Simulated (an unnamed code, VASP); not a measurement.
# PtSe2: VASP beside the unnamed code

Aim: how closely do two programs agree when they are given the same cell, functional and k mesh? The cell is taken from a series of runs on this material, whose earlier steps may have relaxed, scaled, displaced or heated it; both programs get it as it stands.

Main program and level: unnamed code; plane waves, with VASP 6.6.1 beside it; PBE.

## (1) The structure

The cell holds 3 atoms: 1 Pt and 2 Se. Cell: a = 3.599 Å, b = 3.599 Å, c = 30.460 Å, α = 90.0°, β = 90.0°, γ = 120.0°. Vacuum lies along c.

As a file:

```xyz
3
Lattice="3.5993 0.0000 0.0000 -1.7996 3.1171 0.0000 0.0000 0.0000 30.4600" Properties=species:S:1:pos:R:3
Pt    0.0000    2.0781   10.0000
Se    1.7996    1.0390   11.4950
Se    1.7996    1.0390    8.5050
```

## (2) VASP: zone-centre phonons, PBE

Second derivatives magnify differences that forces hide, and they need a tight electronic threshold.

Lines of VASP's logs that name or quote its potential files are left out.

INCAR reads:

```
SYSTEM = PtSe2
PREC = Accurate
ENCUT = 500
EDIFF = 1E-08
NELM = 120
ISMEAR = 1
SIGMA = 0.2
LREAL = .FALSE.
ALGO = Normal
GGA = PE
NBANDS = 17
LASPH = .TRUE.
LORBIT = 11
LWAVE = .FALSE.
LCHARG = .FALSE.
ISIF = 2
LDIPOL = .TRUE.
IDIPOL = 3
DIPOL = 0.5 0.5 0.328
LVHAR = .TRUE.
IBRION = 8
GGA_COMPAT = .FALSE.
NELMDL = -8
KPAR = 2
```

POSCAR reads:

```
PtSe2
1.0
    3.5992957532      0.0000000000      0.0000000000
   -1.7996478766      3.1170815580      0.0000000000
    0.0000000000      0.0000000000     30.4600000000
Pt Se
1 2
Direct
    0.3333333333      0.6666666667      0.3282994091
    0.6666666667      0.3333333333      0.3773810872
    0.6666666667      0.3333333333      0.2792177310
```

KPOINTS reads:

```
Automatic mesh
0
Gamma
15 15 1
0 0 0
```

Potentials, in the order of the species: Pt and Se (PBE family, release 64).

The run is started by

```console
$ mpirun -np 2 vasp_std
```

Numbers of over 12 decimals in the logs are rounded to 6 here.

Output:

```text
[banner, memory and clock lines left out]
running    2 mpi-ranks, on    1 nodes
 distrk:  each k-point on    1 cores,    2 groups
 distr:  one band on    1 cores,    1 groups

 POSCAR found type information on POSCAR PtSe
 POSCAR found :  2 types and       3 ions
 LDA part: xc-table for (Slater+PW92), standard interpolation
 POSCAR, INCAR and KPOINTS ok, starting setup
 FFT: planning ... GRIDC
 FFT: planning ... GRID_SOFT
 FFT: planning ... GRID
 WAVECAR not read
 entering main loop
       N       E                     dE             d eps       ncg     rms          rms(c)
DAV:   1     0.169733675224E+03    0.16973E+03   -0.66635E+03   918   0.877E+02
DAV:   2     0.524948252605E+01   -0.16448E+03   -0.15664E+03  1511   0.156E+02
DAV:   3    -0.131847973406E+02   -0.18434E+02   -0.18249E+02  1167   0.664E+01
DAV:   4    -0.135086084999E+02   -0.32381E+00   -0.32181E+00  1217   0.103E+01
DAV:   5    -0.135137581669E+02   -0.51497E-02   -0.51497E-02  1301   0.126E+00
DAV:   6    -0.135138719145E+02   -0.11375E-03   -0.11375E-03  1271   0.164E-01
DAV:   7    -0.135138748477E+02   -0.29332E-05   -0.29329E-05  1387   0.221E-02
DAV:   8    -0.135138749110E+02   -0.63261E-07   -0.63157E-07  1272   0.239E-03    0.128E+01
DAV:   9    -0.131526404186E+02    0.36123E+00   -0.43550E+00  1227   0.162E+01    0.835E+00
DAV:  10    -0.130577741101E+02    0.94866E-01   -0.19464E+00  1122   0.130E+01    0.353E+00
DAV:  11    -0.129295348397E+02    0.12824E+00   -0.36679E-01  1096   0.524E+00    0.405E-01
DAV:  12    -0.129296611517E+02   -0.12631E-03   -0.27500E-02  1203   0.113E+00    0.206E-01
DAV:  13    -0.129295788152E+02    0.82337E-04   -0.95113E-04  1215   0.219E-01    0.117E-01
DAV:  14    -0.129295476925E+02    0.31123E-04   -0.11342E-04  1200   0.714E-02    0.445E-02
[...]
DAV:  22    -0.129296222252E+02   -0.18839E-05   -0.54412E-08  1018   0.118E-03    0.198E-04
DAV:  23    -0.129296233706E+02   -0.11454E-05   -0.23103E-08   965   0.330E-04    0.196E-04
DAV:  24    -0.129296240060E+02   -0.63540E-06   -0.19070E-08   902   0.244E-04    0.132E-04
DAV:  25    -0.129296241511E+02   -0.14503E-06   -0.57363E-10   984   0.179E-04    0.542E-05
DAV:  26    -0.129296243472E+02   -0.19613E-06   -0.15724E-09   954   0.104E-04    0.259E-05
DAV:  27    -0.129296243839E+02   -0.36687E-07    0.65102E-10   975   0.487E-05    0.221E-05
DAV:  28    -0.129296244351E+02   -0.51193E-07    0.52294E-10   927   0.515E-05    0.277E-05
DAV:  29    -0.129296244401E+02   -0.50106E-08    0.80332E-10   829   0.172E-05
   1 F= -.12929624E+02 E0= -.12930922E+02  d E =0.389300E-02
 Linear response reoptimize wavefunctions to high precision
DAV:   1    -0.129296244446E+02   -0.44722E-08    0.79188E-10   787   0.210E-05
DAV:   2    -0.129296244446E+02   -0.21828E-10    0.82154E-10   926   0.441E-06
 Linear response DOF=           4
 Linear response progress:
  Degree of freedom:   1/  4
       N       E                     dE             d eps       ncg     rms          rms(c)
RMM:   1    -0.256666915106E+00   -0.25667E+00   -0.27658E-01  6939   0.326E+00
RMM:   2    -0.251405265789E+00    0.52616E-02   -0.71219E-03  5969   0.487E-01    0.182E-01
RMM:   3    -0.251439173154E+00   -0.33907E-04   -0.36574E-04  5855   0.113E-01    0.110E-01
RMM:   4    -0.252065122389E+00   -0.62595E-03   -0.54982E-04  6159   0.127E-01    0.223E-02
RMM:   5    -0.252032612294E+00    0.32510E-04   -0.29601E-05  6168   0.343E-02    0.868E-03
RMM:   6    -0.252030084857E+00    0.25274E-05   -0.52393E-06  6346   0.119E-02    0.166E-03
RMM:   7    -0.252017404920E+00    0.12680E-04   -0.46858E-06  6547   0.542E-03    0.996E-04
RMM:   8    -0.252009351946E+00    0.80530E-05   -0.45672E-06  6440   0.162E-03    0.177E-04
RMM:   9    -0.252007986164E+00    0.13658E-05   -0.19680E-06  6967   0.411E-04    0.904E-05
RMM:  10    -0.252007207496E+00    0.77867E-06   -0.29049E-07  6683   0.179E-04    0.256E-05
RMM:  11    -0.252007510695E+00   -0.30320E-06   -0.18884E-07  7172   0.625E-05    0.153E-05
RMM:  12    -0.252007743940E+00   -0.23324E-06    0.55579E-08  6769   0.357E-05    0.294E-06
RMM:  13    -0.252007796674E+00   -0.52735E-07   -0.88882E-09  7029   0.219E-05    0.143E-06
RMM:  14    -0.252007778818E+00    0.17856E-07   -0.54382E-09  6351   0.172E-05    0.309E-07
RMM:  15    -0.252007782184E+00   -0.33655E-08   -0.17959E-09  5404   0.163E-05    0.164E-07
 first order change of Fermi-energy  -0.99600E-05
 force on displaced ion       1 direction 1 :  -4.253  -0.002   0.000
 Linear response progress:
  Degree of freedom:   2/  4
       N       E                     dE             d eps       ncg     rms          rms(c)
RMM:   1    -0.322848762632E+00   -0.32285E+00   -0.37944E-01  2254   0.353E+00
RMM:   2    -0.304657741290E+00    0.18191E-01   -0.16510E-02  1589   0.744E-01    0.658E-01
RMM:   3    -0.324053005231E+00   -0.19395E-01   -0.12078E-01  1743   0.117E+00    0.909E-01
RMM:   4    -0.276653284027E+00    0.47400E-01   -0.30935E-02  1584   0.647E-01    0.123E-01
RMM:   5    -0.276773910593E+00   -0.12063E-03   -0.14829E-03  1604   0.168E-01    0.361E-02
RMM:   6    -0.276933393960E+00   -0.15948E-03   -0.40426E-05  1623   0.301E-02    0.225E-02
RMM:   7    -0.277049026546E+00   -0.11563E-03   -0.12872E-05  1639   0.182E-02    0.478E-03
RMM:   8    -0.277063435333E+00   -0.14409E-04   -0.13057E-06  1619   0.434E-03    0.313E-03
RMM:   9    -0.277116549801E+00   -0.53114E-04   -0.68762E-06  1601   0.843E-03    0.130E-03
RMM:  10    -0.277129890089E+00   -0.13340E-04   -0.38731E-07  1652   0.271E-03    0.782E-04
RMM:  11    -0.277145390397E+00   -0.15500E-04    0.21706E-06  1617   0.229E-03    0.491E-04
RMM:  12    -0.277151355174E+00   -0.59648E-05    0.16223E-05  1681   0.941E-04    0.316E-04
RMM:  13    -0.277159858934E+00   -0.85038E-05    0.11141E-05  1693   0.159E-03    0.137E-04
RMM:  14    -0.277158851016E+00    0.10079E-05    0.68650E-06  1735   0.544E-04    0.100E-04
[...]
RMM:  18    -0.277153612284E+00    0.74402E-06   -0.10798E-06  1698   0.820E-05    0.741E-06
RMM:  19    -0.277153325703E+00    0.28658E-06    0.19770E-07  1686   0.521E-05    0.454E-06
RMM:  20    -0.277153264621E+00    0.61082E-07    0.56794E-07  1660   0.336E-05    0.116E-06
RMM:  21    -0.277153277913E+00   -0.13292E-07    0.10811E-07  1521   0.224E-05    0.956E-07
RMM:  22    -0.277153327745E+00   -0.49832E-07    0.88263E-08  1522   0.207E-05    0.102E-06
RMM:  23    -0.277153352619E+00   -0.24874E-07    0.49164E-08  1310   0.182E-05    0.868E-07
RMM:  24    -0.277153407143E+00   -0.54524E-07   -0.87502E-10  1535   0.193E-05    0.272E-07
RMM:  25    -0.277153416291E+00   -0.91474E-08    0.93676E-09  1258   0.177E-05    0.188E-07
 first order change of Fermi-energy   0.31237E+00
 force on displaced ion       1 direction 3 :   0.000  -0.000  -4.408
 Linear response progress:
  Degree of freedom:   3/  4
       N       E                     dE             d eps       ncg     rms          rms(c)
RMM:   1    -0.737864406633E-01   -0.73786E-01    0.50780E-02  9269   0.148E+00
RMM:   2    -0.730506448071E-01    0.73580E-03   -0.21481E-03  5917   0.234E-01    0.925E-02
RMM:   3    -0.729997976322E-01    0.50847E-04   -0.87657E-05  6261   0.526E-02    0.532E-02
RMM:   4    -0.730143946625E-01   -0.14597E-04   -0.23082E-05  6576   0.340E-02    0.779E-03
RMM:   5    -0.730248365594E-01   -0.10442E-04   -0.56812E-07  6829   0.722E-03    0.182E-03
RMM:   6    -0.730244710524E-01    0.36551E-06    0.37134E-08  6980   0.218E-03    0.855E-04
RMM:   7    -0.730243108299E-01    0.16022E-06   -0.25750E-07  6872   0.784E-04    0.432E-04
RMM:   8    -0.730238774674E-01    0.43336E-06    0.28289E-07  6877   0.455E-04    0.823E-05
RMM:   9    -0.730239484735E-01   -0.71006E-07    0.22178E-08  7048   0.121E-04    0.363E-05
RMM:  10    -0.730240088634E-01   -0.60390E-07    0.24287E-08  6968   0.549E-05    0.172E-05
RMM:  11    -0.730240463103E-01   -0.37447E-07    0.77230E-09  6889   0.354E-05    0.468E-06
RMM:  12    -0.730240530039E-01   -0.66937E-08    0.53763E-09  7051   0.189E-05    0.200E-06
 first order change of Fermi-energy   0.41558E-04
 force on displaced ion       2 direction 1 :  -2.647  -0.001   0.000
 Linear response progress:
  Degree of freedom:   4/  4
       N       E                     dE             d eps       ncg     rms          rms(c)
RMM:   1    -0.118860030548E+00   -0.11886E+00    0.10998E-01  2505   0.164E+00
RMM:   2    -0.115103640347E+00    0.37564E-02   -0.46361E-03  1602   0.450E-01    0.332E-01
RMM:   3    -0.119499945905E+00   -0.43963E-02   -0.27002E-02  1710   0.559E-01    0.454E-01
RMM:   4    -0.108978657678E+00    0.10521E-01   -0.64413E-03  1646   0.304E-01    0.111E-01
RMM:   5    -0.108914102166E+00    0.64556E-04   -0.38124E-04  1619   0.867E-02    0.219E-02
RMM:   6    -0.109042194620E+00   -0.12809E-03   -0.88677E-06  1634   0.153E-02    0.968E-03
RMM:   7    -0.109141225681E+00   -0.99031E-04   -0.34139E-06  1622   0.974E-03    0.431E-03
RMM:   8    -0.109174266803E+00   -0.33041E-04   -0.94228E-07  1644   0.448E-03    0.209E-03
RMM:   9    -0.109209129385E+00   -0.34863E-04   -0.65089E-07  1623   0.261E-03    0.130E-03
RMM:  10    -0.109262204608E+00   -0.53075E-04   -0.18228E-06  1613   0.376E-03    0.654E-04
RMM:  11    -0.109288517101E+00   -0.26312E-04   -0.89507E-07  1599   0.201E-03    0.326E-04
RMM:  12    -0.109292059771E+00   -0.35427E-05    0.75158E-07  1685   0.542E-04    0.203E-04
RMM:  13    -0.109296859576E+00   -0.47998E-05    0.66951E-07  1714   0.104E-03    0.978E-05
RMM:  14    -0.109296685903E+00    0.17367E-06    0.16561E-07  1731   0.354E-04    0.614E-05
[...]
RMM:  19    -0.109293509599E+00    0.18551E-06   -0.11186E-07  1695   0.424E-05    0.283E-06
RMM:  20    -0.109293484196E+00    0.25403E-07    0.39465E-08  1624   0.304E-05    0.128E-06
RMM:  21    -0.109293512623E+00   -0.28427E-07    0.17363E-08  1537   0.224E-05    0.110E-06
RMM:  22    -0.109293563060E+00   -0.50438E-07    0.87478E-09  1513   0.208E-05    0.716E-07
RMM:  23    -0.109293629072E+00   -0.66011E-07   -0.79782E-10  1529   0.201E-05    0.664E-07
RMM:  24    -0.109293662024E+00   -0.32952E-07    0.38432E-09  1378   0.194E-05    0.231E-07
RMM:  25    -0.109293680904E+00   -0.18880E-07   -0.28606E-09  1477   0.196E-05    0.107E-07
RMM:  26    -0.109293684664E+00   -0.37603E-08    0.41332E-09  1302   0.191E-05    0.483E-08
 first order change of Fermi-energy  -0.57840E+00
 force on displaced ion       2 direction 3 :  -0.000   0.000  -7.460
 Linear response finished
```

OUTCAR, selected parts (step 2):

```text
ion  position               nearest neighbor table
   1  0.333  0.667  0.328-   3 2.56   2 2.56   3 2.56   2 2.56   3 2.56   2 2.56
   2  0.667  0.333  0.377-   1 2.56   1 2.56   1 2.56
   3  0.667  0.333  0.279-   1 2.56   1 2.56   1 2.56

  LATTYP: Found a hexagonal cell.
 ALAT       =     3.5992957532
 C/A-ratio  =     8.4627666323

 Subroutine GETGRP returns: Found 12 space group operations
 (whereof  6 operations were pure point group operations)

The static configuration has the point symmetry C_3v.
 The point group associated with its full space group is D_3h.

 Found     27 irreducible k-points:

   k-points           NKPTS =     27   k-points in BZ     NKDIM =     27   number of bands    NBANDS=     17

   dimension x,y,z NGX =    28 NGY =   28 NGZ =  224
   dimension x,y,z NGXF=    56 NGYF=   56 NGZF=  448

   ENCUT  =  500.0 eV  36.75 Ry    6.06 a.u.   6.56  6.56 55.54*2*pi/ulx,y,z

   NELECT =      22.0000    total number of electrons

 k-points in reciprocal lattice and weights: Automatic mesh
   0.00000000  0.00000000  0.00000000       0.004
   0.06666667 -0.00000000  0.00000000       0.027
   0.13333333 -0.00000000  0.00000000       0.027
   0.20000000 -0.00000000  0.00000000       0.027
   0.26666667 -0.00000000  0.00000000       0.027
   0.33333333 -0.00000000  0.00000000       0.027
   0.40000000 -0.00000000  0.00000000       0.027
   0.46666667 -0.00000000  0.00000000       0.027
   0.06666667  0.06666667  0.00000000       0.027
[...]
0.33333333  0.26666667  0.00000000       0.053
   0.33333333  0.33333333  0.00000000       0.009

 dipolmoment           0.000000      0.000000      0.000000 electrons x Angstroem

 average (electrostatic) potential at core
       1 -77.3437       2 -62.0635       3 -62.0635

  Total        0.3967142      0.3967142     -0.0103412      0.0000000      0.0000000      0.0000000
  in kB        1.8599134      1.8599134     -0.0484826      0.0000000      0.0000000      0.0000000
  external PRESSURE =       1.2237814 kB  Pullay stress =       0.0000000 kB

  energy-cutoff  :      500.00
  volume of cell :      341.74
      direct lattice vectors                 reciprocal lattice vectors
     3.599295753  0.000000000  0.000000000     0.277832128  0.160406454  0.000000000
    -1.799647877  3.117081558  0.000000000     0.000000000  0.320812908  0.000000000
     0.000000000  0.000000000 30.460000000     0.000000000  0.000000000  0.032829941

 POSITION                                       TOTAL-FORCE (eV/Angst)
 -----------------------------------------------------------------------------------
     -0.00000      2.07805     10.00000         0.000000      0.000000     -0.000000
      1.79965      1.03903     11.49503        -0.000000      0.000000      0.000862
      1.79965      1.03903      8.50497         0.000000      0.000000     -0.000862
 -----------------------------------------------------------------------------------
    total drift:                               -0.000000      0.000000     -0.000004

 Eigenvectors and eigenvalues of the dynamical matrix
 ----------------------------------------------------

   1 f  =    5.833483 THz    36.652856 2PiTHz  194.584054 cm-1    24.125337 meV
             X         Y         Z           dx          dy          dz
     -0.000000  2.078054 10.000000    -0.000000   -0.000000    0.000000
      1.799648  1.039027 11.495028    -0.000000   -0.000000   -0.707107
      1.799648  1.039027  8.504972     0.000000    0.000000    0.707107

   2 f  =    4.242263 THz    26.654923 2PiTHz  141.506654 cm-1    17.544581 meV
             X         Y         Z           dx          dy          dz
     -0.000000  2.078054 10.000000    -0.000000   -0.000000    0.564770
      1.799648  1.039027 11.495028    -0.000000    0.000000   -0.583539
      1.799648  1.039027  8.504972     0.000000    0.000000   -0.583539

   3 f  =    3.451195 THz    21.684500 2PiTHz  115.119487 cm-1    14.272991 meV
             X         Y         Z           dx          dy          dz
     -0.000000  2.078054 10.000000     0.668844   -0.000030    0.000000
      1.799648  1.039027 11.495028    -0.525665    0.000024   -0.000000
      1.799648  1.039027  8.504972    -0.525665    0.000024   -0.000000

   4 f  =    3.451195 THz    21.684500 2PiTHz  115.119487 cm-1    14.272991 meV
             X         Y         Z           dx          dy          dz
     -0.000000  2.078054 10.000000     0.000030    0.668844    0.000000
      1.799648  1.039027 11.495028    -0.000024   -0.525665    0.000000
      1.799648  1.039027  8.504972    -0.000024   -0.525665   -0.000000

   5 f  =    3.131313 THz    19.674619 2PiTHz  104.449354 cm-1    12.950064 meV
             X         Y         Z           dx          dy          dz
     -0.000000  2.078054 10.000000    -0.000000   -0.000000    0.000000
      1.799648  1.039027 11.495028     0.707107   -0.000018   -0.000000
      1.799648  1.039027  8.504972    -0.707107    0.000018   -0.000000

   6 f  =    3.131313 THz    19.674619 2PiTHz  104.449354 cm-1    12.950064 meV
             X         Y         Z           dx          dy          dz
     -0.000000  2.078054 10.000000    -0.000000    0.000000    0.000000
      1.799648  1.039027 11.495028     0.000018    0.707107    0.000000
      1.799648  1.039027  8.504972    -0.000018   -0.707107   -0.000000

   7 f/i=    0.000046 THz     0.000289 2PiTHz    0.001534 cm-1     0.000190 meV
             X         Y         Z           dx          dy          dz
     -0.000000  2.078054 10.000000     0.737916    0.090156    0.000000
      1.799648  1.039027 11.495028     0.469453    0.057356    0.000000
      1.799648  1.039027  8.504972     0.469453    0.057356    0.000000

   8 f/i=    0.000046 THz     0.000289 2PiTHz    0.001534 cm-1     0.000190 meV
             X         Y         Z           dx          dy          dz
     -0.000000  2.078054 10.000000     0.090156   -0.737916    0.000000
      1.799648  1.039027 11.495028     0.057356   -0.469453    0.000000
      1.799648  1.039027  8.504972     0.057356   -0.469453    0.000000

   9 f/i=    0.565460 THz     3.552887 2PiTHz   18.861699 cm-1     2.338552 meV
             X         Y         Z           dx          dy          dz
     -0.000000  2.078054 10.000000     0.000000   -0.000000   -0.825248
      1.799648  1.039027 11.495028     0.000000   -0.000000   -0.399353
      1.799648  1.039027  8.504972     0.000000   -0.000000   -0.399353

 ELASTIC MODULI CONTR FROM IONIC RELAXATION (kBar)
 Direction    XX          YY          ZZ          XY          YZ          ZX
 --------------------------------------------------------------------------------
 XX        -172.2317    -91.5190   -180.4996     -0.0000     -0.0000      0.0000
 YY         -91.5190   -172.2317   -180.4996      0.0000     -0.0000      0.0000
 ZZ        -180.4996   -180.4996   -247.0523      0.0000     -0.0000      0.0000
 XY          -0.0000      0.0000      0.0000    -40.3563      0.0000     -0.0000
 YZ          -0.0000     -0.0000     -0.0000      0.0000    -61.7549     -0.0000
 ZX           0.0000      0.0000      0.0000     -0.0000     -0.0000    -64.2177
 --------------------------------------------------------------------------------

 vacuum level on the upper side and lower side of the slab         1.978         1.978
```

Energies printed during the response cycles are not total energies of the cell.

## Correction: the dipole correction in a response run

The input of VASP's phonon run in step 2 combines linear response (IBRION = 8) with the dipole correction (LDIPOL). VASP doesn't warn of that, but in this version the combination can spoil the modes that move atoms along the normal. The modes show it: a free slab can be moved in any direction at no cost, so three of them must be zero, yet only two lie within 10 cm⁻¹ of zero.

The rerun leaves the dipole correction out. Changes to INCAR:

```diff
-LDIPOL = .TRUE.
-IDIPOL = 3
-DIPOL = 0.5 0.5 0.328
-LVHAR = .TRUE.
-KPAR = 2
+KPAR = 8
```

KPAR shares the k points among the ranks. The runs of the test:

| run | LDIPOL |
| --- | --- |
| first run | on |
| rerun | off |
| finite displacements | on |

The modes in cm⁻¹, with imaginary ones negative and each column sorted, so that a row need not be the same vibration throughout:

| no. | first run | rerun | finite displacements |
| --- | --- | --- | --- |
| 1 | -18.9 | -0.1 | -0.1 |
| 2 | 0.0 | 0.0 | -0.1 |
| 3 | 0.0 | 0.0 | -0.1 |
| 4 | 104.4 | 104.4 | 104.3 |
| 5 | 104.4 | 104.4 | 104.3 |
| 6 | 115.1 | 115.1 | 115.3 |
| 7 | 115.1 | 115.1 | 115.3 |
| 8 | 141.5 | 136.3 | 134.8 |
| 9 | 194.6 | 194.2 | 194.1 |

Finite displacements (IBRION = 6) are an independent check, and do work with the dipole correction. Row by row, the rerun and that check differ by at most 1.5 cm⁻¹. The first run was on 2 MPI ranks of Intel Xeon Platinum 8259CL at 2.50GHz (Skylake/Cascade Lake), shared host. The new runs used another build of VASP 6.6.1, on 8 MPI ranks of AMD EPYC (Zen 3) in a virtual machine, shared host.

Row by row, the first run and the rerun differ most at no. 1 (-18.9 against -0.1 cm⁻¹) and no. 8 (141.5 against 136.3 cm⁻¹). These values supersede the first ones. Other numbers and conclusions above still rest on the first settings, and may be off too.

(Continued in part 2 of 2.)

[Lines on the potential files, build, host, timing and source positions are cut from VASP's logs without a mark.]

[Logs are printed without paths, hosts, clocks, repeated set-up lines and the standing remarks that a program may print on its own settings, such as how far it seeks lower states.]

[Hosts, paths, dates, database ids (printed as entryN), source tags and the programs' standing remarks are cut or masked in the printed files.]

[VASP runs that did not converge can be left out without a line of their own.]
